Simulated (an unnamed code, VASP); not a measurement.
# AgW (Ag-W-W-Ag stack, (111) layers): VASP beside the unnamed code, part 2 of 2

One calculation is typed for both programs; each brings its own data sets. How far apart do they land? Of the first pair: The structure shown is the start of the unnamed-code relaxation below; VASP solves that cell, so the two are compared at the walk's first step.

VASP 6.6.1 and the unnamed code.

So far. Step 3 (VASP: single point, PBEsol, start cell, pair 1): The run ends at a pressure of -0.23 GPa, with forces up to 0.47 eV/Å.

### Step 6. VASP: single point, PBEsol, relaxed cell, pair 2

Level of this step: PBEsol; plane waves and PAW (Ag, W) (VASP).

The same cell, functional, mesh and smearing now go to VASP, with its own data sets.

File INCAR:

```
SYSTEM = AgW
PREC = Accurate
ENCUT = 520
EDIFF = 1E-06
NELM = 120
ISMEAR = 0
SIGMA = 0.1
LREAL = .FALSE.
ALGO = Normal
GGA = PS
NBANDS = 23
LASPH = .TRUE.
LORBIT = 11
LWAVE = .FALSE.
LCHARG = .FALSE.
ISIF = 2
LDIPOL = .TRUE.
IDIPOL = 3
DIPOL = 0.5 0.5 0.238
LVHAR = .TRUE.
GGA_COMPAT = .FALSE.
NELMDL = -8
KPAR = 2
```

File POSCAR:

```
AgW
1.0
    2.7587704045      0.0000000000      0.0000000000
   -1.3793852022      2.3891652535      0.0000000000
    0.0000000000      0.0000000000     37.5918017562
Ag W
2 2
Direct
    0.0000000000      0.0000000000      0.1411118899
    0.0000000000      0.0000000000      0.3349466964
    0.3333333333      0.6666666667      0.2062112093
    0.6666666667      0.3333333333      0.2698473770
```

File KPOINTS:

```
Automatic mesh
0
Gamma
12 12 1
0 0 0
```

PAW data sets: Ag and W (PBE family, release 64).

On the command line:

```sh
$ mpirun -np 2 vasp_std
```

Some long numbers in the logs are rounded to 6 decimals here.

The log of the run:

```text
[banner, memory and clock lines left out]
running    2 mpi-ranks, on    1 nodes
[...]
[... a notice as in an earlier step ...]

 LDA part: xc-table for (Slater+PW92), standard interpolation
 POSCAR, INCAR and KPOINTS ok, starting setup
[...]
entering main loop
       N       E                     dE             d eps       ncg     rms          rms(c)
DAV:   1     0.204553568276E+03    0.20455E+03   -0.13236E+04   874   0.116E+03
DAV:   2    -0.212801896606E+02   -0.22583E+03   -0.21496E+03  1223   0.249E+02
DAV:   3    -0.344416272009E+02   -0.13161E+02   -0.12724E+02  1112   0.613E+01
DAV:   4    -0.348212032832E+02   -0.37958E+00   -0.33574E+00  1194   0.104E+01
[...]
DAV:  26    -0.315833162162E+02   -0.68949E-05   -0.42835E-07   698   0.388E-03    0.110E-03
DAV:  27    -0.315833176781E+02   -0.14619E-05   -0.13320E-07   647   0.311E-03    0.876E-04
DAV:  28    -0.315833184860E+02   -0.80789E-06   -0.25692E-08   500   0.930E-04
   1 F= -.31583318E+02 E0= -.31569385E+02  d E =-.278663E-01
```

Hardware: 2 MPI ranks of Intel Xeon Platinum 8559C (Emerald Rapids), shared host.

From OUTCAR (step 6):

```text
  Total       -0.6642771     -0.6642771     -0.4684239     -0.0000000      0.0000000      0.0000000
  in kB       -4.2954134     -4.2954134     -3.0289683     -0.0000000      0.0000000      0.0000000
  external PRESSURE =      -3.8732650 kB  Pullay stress =       0.0000000 kB

 POSITION                                       TOTAL-FORCE (eV/Angst)
 -----------------------------------------------------------------------------------
      0.00000      0.00000      5.30465        -0.000000      0.000000      0.031940
      0.00000      0.00000     12.59125         0.000000      0.000000     -0.031940
     -0.00000      1.59278      7.75185        -0.000000     -0.000000      0.083103
      1.37939      0.79639     10.14405         0.000000      0.000000     -0.083103
 -----------------------------------------------------------------------------------
    total drift:                                0.000000     -0.000000      0.000036

  FREE ENERGIE OF THE ION-ELECTRON SYSTEM (eV)
  ---------------------------------------------------
  free  energy   TOTEN  =       -31.5833184860 eV

  energy  without entropy=      -31.5554522204  energy(sigma->0) =      -31.56938535

[... 1 part as in an earlier step ...]

[... 2 further parts left out ...]
[key lines of the parts left out:]
E-fermi :  -1.3325
```

The run ends at a pressure of -0.39 GPa, with forces up to 0.083 eV/Å.

### Step 7. Differences

What differs besides the data sets and the points named for the pairs above, as far as they apply: the data sets hold 66 valence electrons in the unnamed code (on its PAW soft_1 files) and 34 in VASP. Total energies have different zeros and are not compared.

Forces (eV/Å; atoms numbered as in POSCAR):

| atom | unnamed code x, y, z | VASP x, y, z |
| --- | --- | --- |
| Ag1 | 0.000, 0.000, 0.000 | 0.000, 0.000, 0.032 |
| Ag2 | 0.000, 0.000, 0.000 | 0.000, 0.000, -0.032 |
| W3 | 0.000, 0.000, 0.001 | 0.000, 0.000, 0.083 |
| W4 | 0.000, 0.000, -0.001 | 0.000, 0.000, -0.083 |

The forces differ by 36 meV/Å r.m.s., where the r.m.s. force is 0.000 eV/Å in the unnamed code and 0.036 eV/Å in VASP: the atoms lie near their places of rest in the unnamed code, so a percentage would say little (all taken over all components). Where the cell holds vacuum, a pressure given here is an average over it and none of the material.

### Step 8. The unnamed code: relaxation, PBEsol

This run makes the geometry at which the two programs are then compared.

The structure compared here is the end of the unnamed-code relaxation.

File input.yaml:

```yaml
crystal:
  lattice:
    - [2.7587704045, 0.0, 0.0]
    - [-1.3793852022, 2.3891652535, 0.0]
    - [0.0, 0.0, 37.5918017562]
  atoms:
    - { symbol: Ag, position: [0.0, 0.0, 0.1411118899] }
    - { symbol: W, position: [0.3333333333, 0.6666666667, 0.2062112093] }
    - { symbol: W, position: [0.6666666667, 0.3333333333, 0.269847377] }
    - { symbol: Ag, position: [0.0, 0.0, 0.3349466964] }
  periodic: [true, true, false]
kpoints:
  mp_grid: { grid: [12, 12, 1] }
hamiltonian:
  xc: pbesol
  pseudopotentials: { kind: paw, paw: { folder: soft_1 }, xc_functional: pbe }
scf:
  occupations: { method: methfessel_paxton, width: 0.2 }
output:
  forces: true
  stress: true
  eigenvalues: true
relax:
  adjacent_minimum: "off"
  f_tol: 0.001
  max_steps: 60
  cell: { stress_2d_tol: 0.002 }
```

On the command line:

```sh
$ dft run input.yaml --threads 4 --pin off --max-ram 12288MiB --backend cpu --events-out ev --progress --plain --runs-dir out
```

The log of the run:

```text
[...]
Crystal: 4 atoms, lattice volume = 247.774 Å³
Basis set: ecut = 420 eV, 4835 PW (Γ), exchange–correlation on 40×40×512 points (8 copies of the dense FFT grid, shifted against one another)
Bands: 40, of which v1, the nominal top of the filled ones, is band 33 counted from 1 (32 counted from 0)
Symmetry: 12 space group operations
[...]
k-points: 19 of 144
[...]
--- Relaxed structure (4 steps of the walk, 3 accepted, 1 SCFs on fresh bases) ---
[...]
cell:  # Å, volume = 247.8149 Å³
    - [2.759001, -2.886993249563052e-11, 0]
    - [-1.379500, 2.389365, 0]
    - [0, 0, 37.5918017562]
  atoms:
    - { symbol: Ag, position: [0, 0, 0.141148] }
    - { symbol: W, position: [0.333333, 0.666667, 0.206221] }
    - { symbol: W, position: [0.666667, 0.333333, 0.269838] }
    - { symbol: Ag, position: [0, 0, 0.334910] }
[key lines of the parts left out:]
SCF converged after 8 iterations
Free energy (F): -35556.985042 eV
Fermi energy:    -4.703239 eV
P = ½ c Tr σ = 0.0008 N/m
```

It took 17 s on 4 threads of Arm Neoverse V2, shared host; peak memory 0.69 GiB.

### Step 9. VASP: single point, PBEsol, relaxed cell, pair 3

The same cell, functional, mesh and smearing now go to VASP, with its own data sets.

Edit INCAR of step 6 so:

```diff
@@ -5,4 +5,4 @@
 NELM = 120
-ISMEAR = 0
-SIGMA = 0.1
+ISMEAR = 1
+SIGMA = 0.2
 LREAL = .FALSE.
```

File POSCAR:

```
AgW
1.0
    2.7590009983      0.0000000000      0.0000000000
   -1.3795004991      2.3893649536      0.0000000000
    0.0000000000      0.0000000000     37.5918017562
Ag W
2 2
Direct
    0.0000000000      0.0000000000      0.1411481536
    0.0000000000      0.0000000000      0.3349104327
    0.3333333333      0.6666666667      0.2062205441
    0.6666666667      0.3333333333      0.2698380422
```

KPOINTS is that of step 6.

On the command line:

```sh
$ mpirun -np 2 vasp_std
```

The log of the run:

```text
[... set-up lines as in an earlier step ...]
 entering main loop
       N       E                     dE             d eps       ncg     rms          rms(c)
DAV:   1     0.205421855516E+03    0.20542E+03   -0.13411E+04   882   0.117E+03
DAV:   2    -0.211601668499E+02   -0.22658E+03   -0.21688E+03  1231   0.252E+02
DAV:   3    -0.345017069569E+02   -0.13342E+02   -0.12874E+02  1119   0.617E+01
DAV:   4    -0.348177663433E+02   -0.31606E+00   -0.31445E+00  1161   0.105E+01
[...]
DAV:  27    -0.315748861484E+02   -0.30005E-05   -0.15426E-07   662   0.315E-03    0.318E-04
DAV:  28    -0.315748873818E+02   -0.12334E-05   -0.82893E-08   640   0.192E-03    0.529E-04
DAV:  29    -0.315748878070E+02   -0.42512E-06   -0.24267E-08   521   0.150E-03
   1 F= -.31574888E+02 E0= -.31569335E+02  d E =-.166587E-01
```

Parts of OUTCAR (step 9):

```text
  Total       -0.6579917     -0.6579917     -0.4649164     -0.0000000      0.0000000      0.0000000
  in kB       -4.2540593     -4.2540593     -3.0057853     -0.0000000      0.0000000      0.0000000
  external PRESSURE =      -3.8379679 kB  Pullay stress =       0.0000000 kB

 POSITION                                       TOTAL-FORCE (eV/Angst)
 -----------------------------------------------------------------------------------
      0.00000      0.00000      5.30601         0.000000      0.000000      0.031957
      0.00000      0.00000     12.58989        -0.000000     -0.000000     -0.031957
     -0.00000      1.59291      7.75220        -0.000000     -0.000000      0.082352
      1.37950      0.79645     10.14370         0.000000      0.000000     -0.082352
 -----------------------------------------------------------------------------------
    total drift:                                0.000000     -0.000000      0.000070

  FREE ENERGIE OF THE ION-ELECTRON SYSTEM (eV)
  ---------------------------------------------------
  free  energy   TOTEN  =       -31.5748878070 eV

  energy  without entropy=      -31.5582291350  energy(sigma->0) =      -31.56933492

[... 1 part as in an earlier step ...]

[... 2 further parts left out ...]
[key lines of the parts left out:]
E-fermi :  -1.3301
```

The run ends at a pressure of -0.38 GPa, with forces up to 0.082 eV/Å.

### Step 10. Differences

What differs besides the data sets and the points named for the pairs above, as far as they apply: the data sets hold 66 valence electrons in the unnamed code (on its PAW soft_1 files) and 34 in VASP. Total energies have different zeros and are not compared.

Forces (eV/Å; atoms numbered as in POSCAR):

| atom | unnamed code x, y, z | VASP x, y, z |
| --- | --- | --- |
| Ag1 | 0.000, 0.000, 0.000 | 0.000, 0.000, 0.032 |
| Ag2 | 0.000, 0.000, 0.000 | 0.000, 0.000, -0.032 |
| W3 | 0.000, 0.000, 0.000 | 0.000, 0.000, 0.082 |
| W4 | 0.000, 0.000, 0.000 | 0.000, 0.000, -0.082 |

The forces differ by 36 meV/Å r.m.s., where the r.m.s. force is 0.000 eV/Å in the unnamed code and 0.036 eV/Å in VASP: the atoms lie near their places of rest in the unnamed code, so a percentage would say little (all taken over all components). Where the cell holds vacuum, a pressure given here is an average over it and none of the material.

### Step 11. Outcome

```yaml
r_m_s_force_difference_single_point_pbesol_start_cell_pair_1: 46 meV/Å
r_m_s_force_difference_single_point_pbesol_relaxed_cell_pair_2: 36 meV/Å
r_m_s_force_difference_single_point_pbesol_relaxed_cell_pair_3: 36 meV/Å
```

What this shows: The r.m.s. force difference is 46 meV/Å (single point, PBEsol, start cell, pair 1), beyond the 12 meV/Å picked in this series as the mark of a large difference. The data sets hold unlike numbers of valence electrons (66 in the unnamed code and 34 in VASP), so part of the differences may come from the potentials. What causes the difference of the single point, PBEsol, start cell, pair 1 pair stays open here. What causes the difference of the single point, PBEsol, relaxed cell, pair 2 pair stays open here. What causes the difference of the single point, PBEsol, relaxed cell, pair 3 pair stays open here. How closely two codes agree says nothing of how well the functional describes the real material.

[Lines on the potential files, build, host, timing and source positions are cut from VASP's logs without a mark.]

[Logs are printed without paths, hosts, clocks, repeated set-up lines and the standing remarks that a program may print on its own settings, such as how far it seeks lower states.]

[Hosts, paths, dates, database ids (printed as entryN), source tags and the programs' standing remarks are cut or masked in the printed files.]
